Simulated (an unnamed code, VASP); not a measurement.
**BN: VASP beside the unnamed code**

Wanted: the spread between two codes on one cell, functional and k mesh. Of the first pair: The cell is taken from a series of runs on this material, whose earlier steps may have relaxed, scaled, displaced or heated it; both programs get it as it stands.

Calculated with the unnamed code; plane waves, with VASP 6.6.1 beside it; r2SCAN.

### 1. The structure

It takes space group R3m (No. 160, trigonal). The conventional cell has a = 2.500 Å, b = 2.500 Å, c = 10.296 Å, α = 90.00°, β = 90.00°, γ = 120.00°. Nearest to B lie 3 N at 1.44 Å. Nearest to N lie 3 B at 1.44 Å. Farther neighbours and most contacts between anions are not listed.

### 2. The unnamed code: relaxation of cell and atoms, r2SCAN

The unnamed code runs on its PAW soft_1 files.

The relaxed volume is the usual yardstick between codes: in a stiff, nearly cubic crystal its relative difference is about their pressure difference at one cell divided by the bulk modulus.

The input, input.yaml:

```yaml
crystal:
  lattice:
    - [1.2499177033, 0.7216401529, 3.4321115524]
    - [-1.2499177033, 0.7216401529, 3.4321115524]
    - [0.0, -1.4432808145, 3.4321114454]
  atoms:
    - { symbol: B, position: [0.0003790228, 0.0003790228, 0.0003790228] }
    - { symbol: "N", position: [0.6671879772, 0.6671879772, 0.6671879772] }
kpoints:
  mp_grid: { grid: [9, 9, 9] }
hamiltonian:
  xc: r2scan
  pseudopotentials: { kind: paw, paw: { folder: soft_1 } }
scf:
  occupations: { method: fixed }
output:
  forces: true
  stress: true
  eigenvalues: true
basis:
  ecutwfc: 600.0
relax:
  adjacent_minimum: "off"
  f_tol: 0.001
  max_steps: 60
  cell: { stress_tol: 0.01 }
```

The run is started by

```bash
dft run input.yaml --threads 4 --pin off --max-ram 9216MiB --backend cpu --events-out ev --progress --plain --runs-dir out
```

Numbers of over 12 decimals in the logs are rounded to 6 here.

What it wrote:

```text
basis.fft_grid_basis auto: the FFT boxes are laid along the combinations [[1, 0, -1], [0, 1, -1], [0, 0, 1]] of the cell's own vectors, 2.500, 2.500 and 3.723 Å long. The dense box has 20×20×30 points. Along the cell's own vectors, as sized, it would have 30×30×30, 2.25 times as many. Of the 6 symmetry operations that the crystal satisfies within crystal.symmetry.tolerance (time reversal apart; of a slab, those that  [...]
Engine: dft, aarch64-unknown-linux-gnu
Pseudopotentials: kind: paw
Pseudopotential: B, paw, valence charge 3, recommended cutoff 500 eV (meta_gga), soft_1/B.paw
Pseudopotential: N, paw, valence charge 5, recommended cutoff 500 eV (meta_gga), soft_1/N.paw
Functional definition: r2SCAN
[... 11 lines left out ...]
Non-local potential: B, projectors of the file, l = 0: 2, l = 1: 2, l = 2: 1
Non-local potential: N, projectors of the file, l = 0: 2, l = 1: 2, l = 2: 1
PAW form: soft (Blöchl's): semilocal exchange-correlation on the pseudo side does not see the compensation charge
PAW frozen core: B, regenerated for the run's functional (the file was generated under x = pbe(κ = 0.804, μ = 0.219515), c = pbe(β = 0.066725))
PAW frozen core: N, regenerated for the run's functional (the file was generated under x = pbe(κ = 0.804, μ = 0.219515), c = pbe(β = 0.066725))
PAW one-centre angular grid: B, 302 points (default); XC on 223 of its mesh's 2233 points in the sphere
PAW one-centre angular grid: N, 302 points (default); XC on 160 Gauss nodes
Initial density: superposition of atomic densities (chi_scale 0.1, normalization cell, long waves kept (reshape's long-wave potential 0.01 eV rms))
Initial wavefunctions: pseudopotential atomic-orbital guess
Functional: x = r2scan, c = r2scan; τ floored in thin density (d = 2e-4 eV/Å³)
SCF iter   1: F=—  HF=-545.133402 eV  |F-HF|=—  |Δ(HF+E_count)|=         —  Δρ=1.41e-1  dr2=3.66e0  dr2_τ=6.49e-1  ethr=3.10e-3  ⟨swp⟩=4.1  Hψ=4199  notcnv=0  defer=75
preconditioner: auto → none  [insulator: Δε(μ)=6.280 eV  Ē_g=20.916 eV  n_scr=2 (ndim 8)  ℏωp=24.4 eV  f_vac=0.000  ε∞_Penn≈2.4]
SCF iter   2: F=—  HF=-544.154370 eV  |F-HF|=—  |Δ(HF+E_count)|=   9.79e-1  Δρ=6.24e-2  dr2=3.45e-1  dr2_τ=1.22e-1  ethr=3.10e-3  ⟨swp⟩=2.9  Hψ=2104  notcnv=0  defer=130
SCF iter   3: F=—  HF=-544.125741 eV  |F-HF|=—  |Δ(HF+E_count)|=   2.86e-2  Δρ=2.36e-2  dr2=5.24e-2  dr2_τ=4.93e-3  ethr=3.10e-3  ⟨swp⟩=2.2  Hψ=1298  notcnv=0  defer=161
SCF iter   4: F=—  HF=-544.131344 eV  |F-HF|=—  |Δ(HF+E_count)|=   5.60e-3  Δρ=8.79e-3  dr2=7.28e-3  dr2_τ=4.45e-4  ethr=6.55e-4  ⟨swp⟩=2.4  Hψ=1165  notcnv=0  defer=165
SCF iter   5: F=—  HF=-544.132604 eV  |F-HF|=—  |Δ(HF+E_count)|=   1.26e-3  Δρ=1.54e-3  dr2=2.19e-4  dr2_τ=9.50e-6  ethr=9.09e-5  ⟨swp⟩=3.3  Hψ=1238  notcnv=0  defer=165
SCF iter   6: F=—  HF=-544.132689 eV  |F-HF|=—  |Δ(HF+E_count)|=   8.56e-5  Δρ=1.75e-4  dr2=3.42e-6  dr2_τ=1.39e-7  ethr=2.74e-6  ⟨swp⟩=3.1  Hψ=1270  notcnv=0  defer=165
SCF iter   7: F=—  HF=-544.132689 eV  |F-HF|=—  |Δ(HF+E_count)|=   2.28e-7  Δρ=6.85e-6  dr2=4.34e-9  dr2_τ=3.85e-10  ethr=1.25e-9  ⟨swp⟩=5.6  Hψ=4499  notcnv=0
SCF iter   8: F=-544.132689 eV  HF=-544.132689 eV  |F-HF|=5.46e-11  |Δ(HF+E_count)|=   7.62e-9  Δρ=9.34e-7  dr2=1.50e-10  dr2_τ=8.34e-12  ethr=5.42e-11  ⟨swp⟩=1.9  Hψ=2183  notcnv=0
SCF 1 converged in 8 iterations: F = -544.132689 eV  dr2 = 1.50e-10
  greatest PAW one-centre occupation: 0.810 electrons in one spin orbital (limit 2), on the N atom at site 1 (counted from 0), in its partial waves of l = 0
relax step   1: F+E_penalty+E_count = -544.13268948 eV  Δ(F+E_penalty+E_count) = +0.000e0 eV  max|allowed force component| = 2.548e-6 eV/Å  Δτ_max = 0.0000 Å  P = -0.005 GPa  Ω = 18.574 Å³  (8 SCF iters, dr2 threshold 1.00e-7 eV, accepted)
Initial density: handed on by an earlier stage of this run
Initial wavefunctions: pseudopotential atomic-orbital guess (no wavefunctions were taken with the density)
iter 1 solved again at ethr=7.55e-8 eV; its pass at ethr=3.10e-3 eV (dr2=6.04e-6 eV) is discarded
SCF iter   1: F=—  HF=-544.132689 eV  |F-HF|=—  |Δ(HF+E_count)|=         —  Δρ=8.84e-7  dr2=1.37e-10  dr2_τ=7.44e-12  ethr=7.55e-8  ⟨swp⟩=3.2  Hψ=6254  notcnv=0  defer=156
eigensolver tolerance schedule: the retry pair's looser diagonalisation over-reported the residual by 44166.75 of it (diagonalisation noise at an unbounded share of the residual, at the tolerance the schedule requests for it); recorded, not acted on — ethr = c·dr2/N_el stays at c = 1.0e-1
preconditioner: auto → none  [insulator: Δε(μ)=4.945 eV  Ē_g=19.667 eV  n_scr=2 (ndim 8)  ℏωp=24.4 eV  f_vac=0.012  ε∞_Penn≈2.5]
SCF iter   2: F=—  HF=-544.132689 eV  |F-HF|=—  |Δ(HF+E_count)|=   2.38e-7  Δρ=4.48e-7  dr2=2.07e-11  dr2_τ=2.55e-12  ethr=1.71e-12  ⟨swp⟩=3.0  Hψ=1183  notcnv=0  defer=74
SCF iter   3: F=—  HF=-544.132689 eV  |F-HF|=—  |Δ(HF+E_count)|=  7.50e-12  Δρ=1.64e-7  dr2=3.06e-12  dr2_τ=5.04e-13  ethr=2.58e-13 (applied; sched 1.00e-12)  ⟨swp⟩=2.8  Hψ=1066  notcnv=0  defer=74
SCF iter   4: F=-544.132689 eV  HF=-544.132689 eV  |F-HF|=0.00e0  |Δ(HF+E_count)|=  1.59e-12  Δρ=6.12e-8  dr2=2.97e-13  dr2_τ=7.50e-14  ethr=1.00e-12  ⟨swp⟩=7.1  Hψ=3590  notcnv=0
SCF 2 converged in 4 iterations: F = -544.132689 eV  dr2 = 2.97e-13
relax step   2: F+E_penalty+E_count = -544.13268948 eV  Δ(F+E_penalty+E_count) = -4.059e-11 eV  max|allowed force component| = 6.405e-6 eV/Å  Δτ_max = 0.0000 Å  P = -0.005 GPa  Ω = 18.574 Å³  stress off target by 7.81e-3 GPa  SCF on the basis re-selected at this cell (its energy is not comparable with the rows above)  (4 SCF iters)
basis re-selected at this cell: Δ(F+E_penalty+E_count) = -4.059e-11 eV, ΔP = +0.000 GPa vs the last step (what re-selecting the basis moved, of the pressure what is left beyond the Pulay correction that the steps carried, after the strain that the cell walked since its last selection, with what the two solves' SCF thresholds leave and, on support functions, any second-order correction that the steps lacked; it is no  [...]
SCF converged after 4 iterations
Free energy (F): -544.132689 eV
Harris-Foulkes:  -544.132689 eV  (|F-HF|=0.00e0)
Internal energy: -544.132689 eV  (E = F + TS)
E sigma→0 (E₀):  -544.132689 eV
Fermi energy:    4.134908 eV
--- Per-component energies (eV) ---
  E_band       = -26.621563
  E_kinetic    = 181.746743
  E_local      = -346.906566  (includes V_loc(G=0)·N_el)
  E_nonlocal   = 42.491507
  E_hartree    = 119.296162
  E_xc         = -90.661247
  E_vxc        = -125.073113  (∫ρ·V_xc dr)
  E_paw        = -210.199098  (= ΣΔE_a)
  E_vpaw       = -24.620808  (= ΣTr[D̂ρ^β])
  E_aug_tail   = 0.000028  (compensation charges beyond the density's cutoff)
  E_vtau       = 7.148318  (kinetic-family band-sum trace: ∫τ·v_τ [+ j·A + Jᵃ·Aᵃ] dr)
  E_ewald      = -239.852212
  E_core_change = -0.048007  (= ΣΔE_core)
  E_smearing   = -0.000000  (= −TS)
  E_closure    = 0.000000  (closes the sum)
  Σ components = -544.132689   (vs F -544.132689, Δ=0.00e0)
--- Forces (eV/Å), atoms counted from 1 ---
  atom   1  B      0.00000000    -0.00000000     0.00000207
  atom   2  N      0.00000000    -0.00000000     0.00001488
  max |Σ_I F_I| component: 1.70e-5 eV/Å
--- Stress (GPa, compression-positive) ---
       -0.007811       0.000000       0.000000
        0.000000      -0.007811      -0.000000
        0.000000      -0.000000       0.001679
  P = ⅓ Tr σ = -0.0046 GPa (-0.046 kbar)
--- Band table (eV; the first three rows and the last of 85) ---
  k-point 0: bands = ["-14.6440", "-0.2797", "2.8256", "2.8256", "9.5514", "16.6549", "16.6549", "18.4840"]
  k-point 1: bands = ["-14.3905", "0.0028", "1.8017", "2.3692", "10.0524", "16.5375", "17.5797", "17.7423"]
  k-point 2: bands = ["-13.6589", "-0.5192", "0.8319", "1.3951", "11.3070", "15.3593", "16.3419", "20.5368"]
  k-point 84: bands = ["-14.1783", "-1.7663", "1.8032", "2.3512", "14.6305", "16.2751", "17.6777", "17.9368"]
--- Relaxed structure (1 steps of the walk, 1 accepted, 1 SCFs on fresh bases) ---
  F+E_penalty+E_count = -544.13268948 eV   max|allowed force component| = 6.405e-6 eV/Å   (the final SCF, on the basis selected at the relaxed cell)
  cell:  # Å, volume = 18.5744 Å³
    - [1.249918, 0.721640, 3.432112]
    - [-1.249918, 0.721640, 3.432112]
    - [0.0, -1.443281, 3.432111]
  atoms:
    - { symbol: B, position: [0.000379023, 0.000379023, 0.000379023] }
    - { symbol: N, position: [0.667188, 0.667188, 0.6671879772] }
```

It took 3.3 s on 4 threads of Arm Neoverse V1, shared host; peak memory 0.42 GiB.

### 3. VASP: relaxation of cell and atoms, r2SCAN

The same cell, functional and mesh now go to VASP, with its own data sets.

Lines of VASP's logs that name or quote its potential files are left out.

The input, INCAR:

```
SYSTEM = BN
PREC = Accurate
ENCUT = 660
EDIFF = 1E-07
NELM = 120
ISMEAR = 0
SIGMA = 0.01
LREAL = .FALSE.
ALGO = Normal
METAGGA = R2SCAN
LASPH = .TRUE.
NBANDS = 10
LORBIT = 11
LWAVE = .FALSE.
LCHARG = .FALSE.
ISIF = 3
IBRION = 2
NSW = 80
EDIFFG = -0.005
GGA_COMPAT = .FALSE.
NELMIN = 4
EFERMI = MIDGAP
LMIXTAU = .TRUE.
KPAR = 2
```

The input, POSCAR:

```
BN
1.0
    1.2499180000      0.7216400000      3.4321120000
   -1.2499180000      0.7216400000      3.4321120000
    0.0000000000     -1.4432810000      3.4321110000
B N
1 1
Direct
    0.0003790670      0.0003790670      0.0003790667
    0.6671879849      0.6671879849      0.6671879846
```

The input, KPOINTS:

```
Automatic mesh
0
Gamma
9 9 9
0 0 0
```

Potentials, in the order of the species: B and N (PBE family, release 64).

The run is started by

```bash
mpirun -np 2 vasp_std
```

What it wrote:

```text
[banner, memory and clock lines left out]
running    2 mpi-ranks, on    1 nodes
 distrk:  each k-point on    1 cores,    2 groups
 distr:  one band on    1 cores,    1 groups

 POSCAR found type information on POSCAR B N
 POSCAR found :  2 types and       2 ions
|                                                                             |
|               ----> ADVICE to this user running VASP <----                  |
|                                                                             |
|     You enforced a specific xc type in the INCAR file but a different       |
|     [... a line on the potential file left out ...]
|     I HOPE YOU KNOW WHAT YOU ARE DOING!                                     |
|                                                                             |

 LDA part: xc-table for (None), standard interpolation
 POSCAR, INCAR and KPOINTS ok, starting setup
 FFT: planning ... GRIDC
 FFT: planning ... GRID_SOFT
 FFT: planning ... GRID
 WAVECAR not read
 entering main loop
       N       E                     dE             d eps       ncg     rms          rms(c)
DAV:   1     0.193079797799E+02    0.19308E+02   -0.54862E+03  1700   0.932E+02
DAV:   2    -0.222714165314E+02   -0.41579E+02   -0.39316E+02  2020   0.211E+02
DAV:   3    -0.233686096211E+02   -0.10972E+01   -0.10954E+01  2130   0.332E+01
[... 12 lines left out ...]
DAV:  16    -0.193006680795E+02   -0.27766E-05   -0.17724E-05  1740   0.342E-02    0.236E-03
DAV:  17    -0.193006698949E+02   -0.18154E-05   -0.14441E-06  1750   0.138E-02    0.191E-03
DAV:  18    -0.193006699689E+02   -0.74074E-07   -0.65655E-08  1944   0.259E-03
   1 F= -.19300670E+02 E0= -.19300670E+02  d E =-.193007E+02
[...]
2 F= -.19300303E+02 E0= -.19300303E+02  d E =0.367192E-03
[...]
3 F= -.19300793E+02 E0= -.19300793E+02  d E =-.123517E-03
[...]
4 F= -.19300794E+02 E0= -.19300794E+02  d E =-.123553E-03
[...]
5 F= -.19300800E+02 E0= -.19300800E+02  d E =-.658152E-05
[...]
6 F= -.19300818E+02 E0= -.19300818E+02  d E =-.242492E-04
 curvature:  -2.52 expect dE=-0.125E-04 dE for cont linesearch -0.121E-04
 ZBRENT: increasing intervall
 opt :   8.6789  next Energy=   -19.300844 (dE=-0.508E-04)
 bond charge predicted
       N       E                     dE             d eps       ncg     rms          rms(c)
DAV:   1    -0.193012496891E+02   -0.43192E-03   -0.15024E-02  1766   0.915E-01    0.104E-01
DAV:   2    -0.193009034359E+02    0.34625E-03   -0.94685E-04  1828   0.229E-01    0.424E-02
DAV:   3    -0.193008414159E+02    0.62020E-04   -0.15971E-04  1892   0.103E-01    0.153E-02
[... 3 lines left out ...]
DAV:   7    -0.193008423855E+02   -0.64852E-06   -0.76184E-07  1726   0.108E-02    0.470E-04
DAV:   8    -0.193008431100E+02   -0.72449E-06   -0.22861E-07  1782   0.578E-03    0.186E-04
DAV:   9    -0.193008431144E+02   -0.43970E-08   -0.29874E-08  1784   0.216E-03
   7 F= -.19300843E+02 E0= -.19300843E+02  d E =-.495929E-04
 curvature:  -5.53 expect dE=-0.136E-04 dE for cont linesearch -0.919E-05
 trial: gam=-0.13610 g(F)=  0.688E-06 g(S)=  0.177E-05 ort = 0.364E-05 (trialstep = 0.243E+01)
 search vector abs. value=  0.161E-05
 reached required accuracy - stopping structural energy minimisation
```

From OUTCAR (step 3):

```text
ion  position               nearest neighbor table
   1  0.000  0.000  0.000-   2 1.44   2 1.44   2 1.44
   2  0.667  0.667  0.667-   1 1.44   1 1.44   1 1.44

  LATTYP: Found a trigonal (rhomboedric) cell.
 ALAT       =     3.7232314025
 COS(alpha) =     0.7746004822

 Subroutine GETGRP returns: Found  6 space group operations
 (whereof  6 operations were pure point group operations)

The static configuration has the point symmetry C_3v.

 Found     85 irreducible k-points:

   k-points           NKPTS =     85   k-points in BZ     NKDIM =     85   number of bands    NBANDS=     10

   dimension x,y,z NGX =    32 NGY =   32 NGZ =   32
   dimension x,y,z NGXF=    64 NGYF=   64 NGZF=   64

   ENCUT  =  660.0 eV  48.51 Ry    6.96 a.u.   7.80  7.80  7.80*2*pi/ulx,y,z

   NELECT =       8.0000    total number of electrons

 k-points in reciprocal lattice and weights: Automatic mesh
   0.00000000  0.00000000  0.00000000       0.001
   0.11111111  0.00000000  0.00000000       0.008
   0.22222222  0.00000000 -0.00000000       0.008
   0.33333333 -0.00000000  0.00000000       0.008
   0.44444444  0.00000000 -0.00000000       0.008
   0.11111111  0.11111111  0.00000000       0.008
   0.22222222  0.11111111  0.00000000       0.016
   0.33333333  0.11111111  0.00000000       0.016
   0.44444444  0.11111111 -0.00000000       0.016
[...]
0.44444444  0.44444444  0.44444444       0.003
  -0.44444444  0.44444444  0.44444444       0.008

 average (electrostatic) potential at core
       1 -30.7556       2 -68.0782

 E-fermi :   4.2559

 k-point     1 :       0.0000    0.0000    0.0000
  band No.  band energies     occupation
      1     -16.9940      2.00000
      2      -2.5882      2.00000
      3       0.4540      2.00000
      4       0.4540      2.00000
      5       7.2156      0.00000
      6      14.1972      0.00000
      7      14.1972      0.00000
      8      16.1646      0.00000
      9      17.3646      0.00000
    ...

 k-point     2 :       0.1111    0.0000    0.0000
  band No.  band energies     occupation
      1     -16.7407      2.00000
      2      -2.3083      2.00000
      3      -0.5674      2.00000
      4      -0.0025      2.00000
      5       7.7156      0.00000
      6      14.0938      0.00000
      7      15.2583      0.00000
      8      15.2851      0.00000
      9      18.1471      0.00000
    ...

 k-point     3 :       0.2222    0.0000   -0.0000
  band No.  band energies     occupation
      1     -16.0094      2.00000
      2      -2.8841      2.00000
      3      -1.4865      2.00000
      4      -0.9758      2.00000
      5       8.9665      0.00000
      6      13.0377      0.00000
      7      13.9262      0.00000
      8      18.0783      0.00000
      9      19.7813      0.00000
    ...

  Total        0.0004822      0.0004822     -0.0085275      0.0000000      0.0000000      0.0000000
  in kB        0.0416732      0.0416731     -0.7370276      0.0000000      0.0000001      0.0000000
  external PRESSURE =      -0.2178938 kB  Pullay stress =       0.0000000 kB

  energy-cutoff  :      660.00
  volume of cell :       18.54
      direct lattice vectors                 reciprocal lattice vectors
     1.251156144  0.722354845  3.418507052     0.399630376  0.230726712  0.097508485
    -1.251156144  0.722354845  3.418507052    -0.399630376  0.230726712  0.097508485
     0.000000000 -1.444710682  3.418506054     0.000000000 -0.461453558  0.097508418

 POSITION                                       TOTAL-FORCE (eV/Angst)
 -----------------------------------------------------------------------------------
      0.00000      0.00000      0.00373         0.000000     -0.000000      0.002670
      0.00000     -0.00000      6.84252         0.000000      0.000000     -0.002670
 -----------------------------------------------------------------------------------
    total drift:                                0.000000     -0.000013     -0.000030

  FREE ENERGIE OF THE ION-ELECTRON SYSTEM (eV)
  ---------------------------------------------------
  free  energy   TOTEN  =       -19.3008431144 eV

  energy  without entropy=      -19.3008431144  energy(sigma->0) =      -19.30084311

 reached required accuracy - stopping structural energy minimisation

 total charge
# of ion       s       p       d       tot
------------------------------------------
    1        0.745   1.405   0.000   2.150
    2        1.235   2.818   0.000   4.052
--------------------------------------------------
tot          1.980   4.223   0.000   6.203

[... 3 further parts left out ...]
```

The run keeps the 6 symmetry operations of its start, so it cannot find a distortion of lower symmetry.

### 4. Side by side

Known differences besides the potentials themselves: VASP keeps PBE cores, the unnamed code makes them for the functional; fixed occupations in the unnamed code, narrow Gaussian smearing in VASP; the cutoff is 600 eV in the unnamed code and 660 eV in VASP; the unnamed code adds a Pulay correction to the stress that steers its cell, VASP none. Total energies have different zeros and are not compared.

Both answers:

| quantity | unnamed code | VASP | difference |
| --- | --- | --- | --- |
| volume (Å³) | 18.57 | 18.54 | +0.20 % |
| edge a after relaxation, in the typed setting (Å) | 3.723 | 3.711 | +0.32 % |

### Going back: a relaxation that stopped too early, on too low a cutoff

VASP's cell relaxation in step 3 has EDIFFG = -0.005. For the cell, VASP tests the stress times the volume of an atom against that number, which here lets about 0.09 GPa pass. The run ended with 0.074 GPa left in one direction. In a stiff crystal that is harmless, but the layers here are so weakly bound that it can leave their spacing well off.

Its cutoff of 660 eV matters even more. The stress converges more slowly with the cutoff than energy differences do. VASP takes it at a fixed set of plane waves, and what an incomplete set leaves out, the Pulay stress, makes the pressure too low and a relaxed cell too small. VASP doesn't warn of that.

Below, "first run" is VASP's cell relaxation in step 3. The reruns start where that run ended, with tighter thresholds, first at the same cutoff and then with the cutoff raised. Each is started again from its own end until its cell changes by under 0.1 %. Changes from the first run's INCAR to the rerun's:

```diff
-ENCUT = 660
+ENCUT = 1190
-EDIFF = 1E-07
+EDIFF = 1E-09
-EDIFFG = -0.005
+EDIFFG = -5E-04
-NELMIN = 4
+NELMIN = 8
-KPAR = 2
+KPAR = 8
```

KPAR sets how the ranks divide the work, and VASP may round the number of bands up to suit it. The runs side by side (lattice constants are those of the conventional cell):

| run | EDIFF (eV) | EDIFFG | ENCUT (eV) | largest stress left (GPa) | volume (Å³/atom) | lattice constant a (Å) | lattice constant c (Å) |
| --- | --- | --- | --- | --- | --- | --- | --- |
| first run | 1e-07 | -0.005 | 660 | 0.074 | 9.269 | 2.502 | 10.256 |
| the same again | 1e-07 | -0.005 | 660 | 0.074 | 9.269 | 2.502 | 10.256 |
| test | 1e-09 | -0.0005 | 660 | 0.004 | 9.241 | 2.502 | 10.224 |
| test | 1e-09 | -0.0005 | 920 | 0.003 | 9.303 | 2.503 | 10.290 |
| rerun | 1e-09 | -0.0005 | 1190 | 0.005 | 9.304 | 2.503 | 10.292 |

The last two rows agree within 0.002 Å and 0.002 Å³/atom, so the tabulated values have converged to about that. The first run was on 2 MPI ranks of Intel Xeon Platinum 8375C at 2.90GHz (Ice Lake), shared host. The later ones used another build of VASP 6.6.1, on AMD EPYC (Zen 3, Zen 4 and Zen 5) in virtual machines on shared hosts, so their times compare only roughly.

The lattice constant c goes from 10.256 to 10.292 Å (+0.4 %). The tighter thresholds and fresh starts alone take the lattice constant c to 10.224 Å, and the higher cutoff from there to 10.292 Å. These values replace that run's, also where it is compared with anything else. Any other relaxation in this study with the same settings may be off in the same way. Other numbers and conclusions above that rest on the first settings weren't redone in this section, and may shift too.

Beside the unnamed code, whose run is unchanged (differences are the unnamed code less VASP):

| quantity | unnamed code | VASP, first | VASP, rerun | difference, first | difference, rerun |
| --- | --- | --- | --- | --- | --- |
| volume (Å³/atom) | 9.287 | 9.269 | 9.304 | +0.018 | -0.017 |

This hardly changes how far the two programs lie apart in the table.

(Continued in part 2 of 2.)

[Lines on the potential files, build, host, timing and source positions are cut from VASP's logs without a mark.]

[Logs are printed without paths, hosts, clocks, repeated set-up lines and the standing remarks that a program may print on its own settings, such as how far it seeks lower states.]

[Hosts, paths, dates, database ids (printed as entryN), source tags and the programs' standing remarks are cut or masked in the printed files.]

[VASP runs that did not converge can be left out without a line of their own.]
